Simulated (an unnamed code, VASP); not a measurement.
# PtS2 in two plane-wave programs, part 3 of 3

Wanted: the spread between two codes on one cell, functional and k mesh. The cell is taken from a series of runs on this material, whose earlier steps may have relaxed, scaled, displaced or heated it; both programs get it as it stands.

VASP 6.6.1 and the unnamed code.

So far: unnamed code: zone-centre phonons, PBEsol, pair 1; Side by side; the unnamed code: zone-centre phonons, PBEsol, pair 2; VASP: zone-centre phonons, PBEsol, pair 2; Differences; the unnamed code: zone-centre phonons, PBEsol, pair 3.

### 9. VASP: zone-centre phonons, PBEsol, pair 3

Level of this step: PBEsol; plane waves and PAW (Pt, S) (VASP).

The same cell, functional and mesh now go to VASP, with its own data sets.

Contents of INCAR:

```
SYSTEM = PtS2
PREC = Accurate
ENCUT = 500
EDIFF = 1E-08
NELM = 120
ISMEAR = 0
SIGMA = 0.01
LREAL = .FALSE.
ALGO = Normal
GGA = PS
NBANDS = 17
LASPH = .TRUE.
LORBIT = 11
LWAVE = .FALSE.
LCHARG = .FALSE.
ISIF = 2
LDIPOL = .TRUE.
IDIPOL = 3
DIPOL = 0.5 0.5 0.339
LVHAR = .TRUE.
IBRION = 8
GGA_COMPAT = .FALSE.
EFERMI = MIDGAP
NELMDL = -8
KPAR = 2
```

Contents of POSCAR:

```
PtS2
1.0
    3.5358486852      0.0000000000      0.0000000000
   -1.7679243426      3.0008920895      0.0000000000
    0.0000000000      0.0000000000     29.5040000000
Pt S
1 2
Direct
    0.0000000000      0.0000000000      0.3389370933
    0.3356616208      0.6713232417      0.3808917533
    0.6643383792      0.3286767583      0.2969824333
```

Contents of KPOINTS:

```
Automatic mesh
0
Gamma
9 9 1
0 0 0
```

Potentials, in the order of the species: Pt and S (PBE family, release 64).

Command:

```sh
$ mpirun -np 2 vasp_std
```

Numbers of over 12 decimals in the logs are rounded to 6 here.

What it wrote:

```text
[... set-up lines as in an earlier step ...]
 entering main loop
       N       E                     dE             d eps       ncg     rms          rms(c)
DAV:   1     0.176741060948E+03    0.17674E+03   -0.69993E+03   850   0.893E+02
DAV:   2     0.168804726916E+01   -0.17505E+03   -0.16502E+03  1402   0.166E+02
DAV:   3    -0.179542956814E+02   -0.19642E+02   -0.19545E+02  1117   0.719E+01
DAV:   4    -0.182983033959E+02   -0.34401E+00   -0.34365E+00  1199   0.113E+01
[...]
DAV:  36    -0.169279417006E+02   -0.20646E-07    0.85007E-11   959   0.565E-05    0.916E-06
DAV:  37    -0.169279417136E+02   -0.13028E-07    0.15830E-10   902   0.405E-05    0.765E-06
DAV:  38    -0.169279417164E+02   -0.27687E-08    0.21099E-10   962   0.219E-05
   1 F= -.16927942E+02 E0= -.16927942E+02  d E =0.000000E+00
 Linear response reoptimize wavefunctions to high precision
DAV:   1    -0.169279417174E+02   -0.99431E-09    0.20985E-10   854   0.135E-05
DAV:   2    -0.169279417174E+02    0.36380E-11    0.21033E-10  1011   0.637E-06
 Linear response DOF=           6
 Linear response progress:
[...]
RMM:  12    -0.966031899293E-01   -0.79512E-07   -0.23576E-08  1619   0.201E-05    0.542E-06
RMM:  13    -0.966032116023E-01   -0.21673E-07    0.45391E-08  1515   0.181E-05    0.143E-06
RMM:  14    -0.966032194167E-01   -0.78144E-08    0.61457E-08  1548   0.114E-05    0.117E-06
 first order change of Fermi-energy   0.55085E+00
 force on displaced ion       2 direction 2 :  -0.000 -10.248  -0.058
 Linear response progress:
  Degree of freedom:   6/  6
       N       E                     dE             d eps       ncg     rms          rms(c)
RMM:   1    -0.153905440825E+00   -0.15391E+00   -0.34614E-02  2232   0.208E+00
RMM:   2    -0.138789944042E+00    0.15115E-01   -0.66564E-03  1503   0.508E-01    0.324E-01
RMM:   3    -0.136857552726E+00    0.19324E-02   -0.15788E-02  1575   0.476E-01    0.276E-01
RMM:   4    -0.134729068445E+00    0.21285E-02   -0.21261E-03  1481   0.211E-01    0.124E-01
[...]
RMM:  25    -0.135223067210E+00   -0.31464E-07   -0.43422E-09  1442   0.104E-05    0.303E-07
RMM:  26    -0.135223077950E+00   -0.10740E-07   -0.89535E-09  1383   0.101E-05    0.131E-07
RMM:  27    -0.135223079078E+00   -0.11284E-08   -0.63366E-09  1307   0.999E-06    0.657E-08
 first order change of Fermi-energy  -0.17723E+00
 force on displaced ion       2 direction 3 :   0.000  -0.067 -11.664
 Linear response finished
```

Hardware: 2 MPI ranks of Intel Xeon Platinum 8375C at 2.90GHz (Ice Lake), shared host.

Parts of OUTCAR (step 9):

```text
  Total        0.2167058      1.0652152     -0.0866438      0.0000000     -0.0010880      0.0000000
  in kB        1.1090630      5.4515873     -0.4434278      0.0000000     -0.0055683      0.0000000
  external PRESSURE =       2.0390742 kB  Pullay stress =       0.0000000 kB

 POSITION                                       TOTAL-FORCE (eV/Angst)
 -----------------------------------------------------------------------------------
      0.00000      0.00000     10.00000         0.000000      0.000000      0.000000
     -0.00000      2.01457     11.23783         0.000000     -0.000401     -0.023151
      1.76792      0.98632      8.76217         0.000000      0.000401      0.023151
 -----------------------------------------------------------------------------------
    total drift:                                0.000000      0.000001     -0.000011

[... 1 part as in an earlier step ...]

[... 1 further part left out ...]
```

### 10. Differences

What differs besides the data sets and the points named for the pairs above, as far as they apply: the data sets hold 30 valence electrons in the unnamed code (on its PAW soft_1 files) and 22 in VASP. Total energies have different zeros and are not compared.

Compared:

| quantity | unnamed code | VASP | difference |
| --- | --- | --- | --- |
| optical mode 1 (cm⁻¹) | 299.7 | 299.2 | +0.17 % |
| optical mode 2 (cm⁻¹) | 303.1 | 302.7 | +0.15 % |
| optical mode 3 (cm⁻¹) | 323.7 | 324.0 | -0.09 % |
| optical mode 4 (cm⁻¹) | 325.3 | 328.4 | -0.95 % |
| optical mode 5 (cm⁻¹) | 330.1 | 330.7 | -0.17 % |
| optical mode 6 (cm⁻¹) | 339.5 | 340.0 | -0.16 % |

Modes are paired by rising frequency, not by their patterns, so a pair may set unlike modes beside each other; they are those without the splitting of longitudinal modes. Where the cell holds vacuum, a pressure given here is an average over it and none of the material.

### 11. What came out

```
r.m.s. difference of the optical zone-centre modes, each program's sorted by frequency (zone-centre phonons, PBEsol, pair 1) : 1.4 cm⁻¹
difference in optical mode 4 (zone-centre phonons, PBEsol, pair 1)                                                           : -0.9 %
r.m.s. difference of the optical zone-centre modes, each program's sorted by frequency (zone-centre phonons, PBEsol, pair 2) : 1.4 cm⁻¹
difference in optical mode 4 (zone-centre phonons, PBEsol, pair 2)                                                           : -1.0 %
r.m.s. difference of the optical zone-centre modes, each program's sorted by frequency (zone-centre phonons, PBEsol, pair 3) : 1.3 cm⁻¹
difference in optical mode 4 (zone-centre phonons, PBEsol, pair 3)                                                           : -0.9 %
```

The r.m.s. difference of the optical zone-centre modes, each program's sorted by frequency is 1.4 cm⁻¹ (zone-centre phonons, PBEsol, pair 1). The data sets hold unlike numbers of valence electrons (30 in the unnamed code and 22 in VASP), so part of the differences may come from the potentials. Among the rows given in per cent, the largest difference of the zone-centre phonons, PBEsol, pair 1 pair is in optical mode 4, -0.9 %. Among the rows given in per cent, the largest difference of the zone-centre phonons, PBEsol, pair 2 pair is in optical mode 4, -1.0 %. Among the rows given in per cent, the largest difference of the zone-centre phonons, PBEsol, pair 3 pair is in optical mode 4, -0.9 %. 1 further pair of this series is not shown here. Such differences can come from data sets, numerical settings and the points named under the comparisons, not from the functional's error against experiment.

### Rerun: the dipole correction in a response run

Steps 2 and 6, named below, aren't in this part.

The input of VASP's phonon run in step 2 combines linear response (IBRION = 8) with the dipole correction (LDIPOL). VASP doesn't warn of that, but in this version the combination can spoil the modes that move atoms along the normal.

The rerun leaves the dipole correction out. Changes to INCAR:

```diff
-LDIPOL = .TRUE.
-IDIPOL = 3
-DIPOL = 0.5 0.5 0.339
-LVHAR = .TRUE.
-KPAR = 2
+KPAR = 8
```

KPAR shares the k points among the ranks. The runs side by side:

| run | LDIPOL |
| --- | --- |
| first run | on |
| rerun | off |
| finite displacements | on |

The modes in cm⁻¹, with imaginary ones negative and each column sorted, so that a row need not be the same vibration throughout:

| no. | first run | rerun | finite displacements |
| --- | --- | --- | --- |
| 1 | -3.7 | 0.0 | -0.1 |
| 2 | 0.0 | 0.0 | 0.0 |
| 3 | 0.0 | 0.0 | 0.0 |
| 4 | 299.1 | 299.1 | 299.1 |
| 5 | 303.6 | 303.6 | 303.6 |
| 6 | 325.5 | 325.5 | 325.5 |
| 7 | 328.3 | 325.7 | 325.7 |
| 8 | 334.8 | 334.8 | 334.7 |
| 9 | 341.9 | 341.5 | 341.5 |

Finite displacements (IBRION = 6) are an independent check, and do work with the dipole correction. Row by row, the rerun and that check differ by at most 0.1 cm⁻¹. The first run was on 2 MPI ranks of Intel Xeon Platinum 8375C at 2.90GHz (Ice Lake), shared host. The new runs used another build of VASP 6.6.1, on 8 MPI ranks of AMD EPYC (Zen 3) in a virtual machine, shared host.

Other runs of this study shared this setting, and were rerun too (modes are numbered from the lowest):

| run | quantity | first | rerun |
| --- | --- | --- | --- |
| PBEsol phonon run, first cell vector 3.465 Å (step 6) | mode 1 (cm⁻¹) | -3.4 | -0.1 |
|  | mode 7 (cm⁻¹) | 328.7 | 326.4 |
| PBEsol phonon run, first cell vector 3.536 Å (step 9) | mode 1 (cm⁻¹) | -3.4 | 0.0 |
|  | mode 7 (cm⁻¹) | 328.4 | 326.2 |

Row by row, the first run and the rerun differ by at most 3.8 cm⁻¹. The other numbers above are still those of the first settings.

[Lines on the potential files, build, host, timing and source positions are cut from VASP's logs without a mark.]

[Logs are printed without paths, hosts, clocks, repeated set-up lines and the standing remarks that a program may print on its own settings, such as how far it seeks lower states.]

[Hosts, paths, dates, database ids (printed as entryN), source tags and the programs' standing remarks are cut or masked in the printed files.]

[VASP runs that did not converge can be left out without a line of their own.]
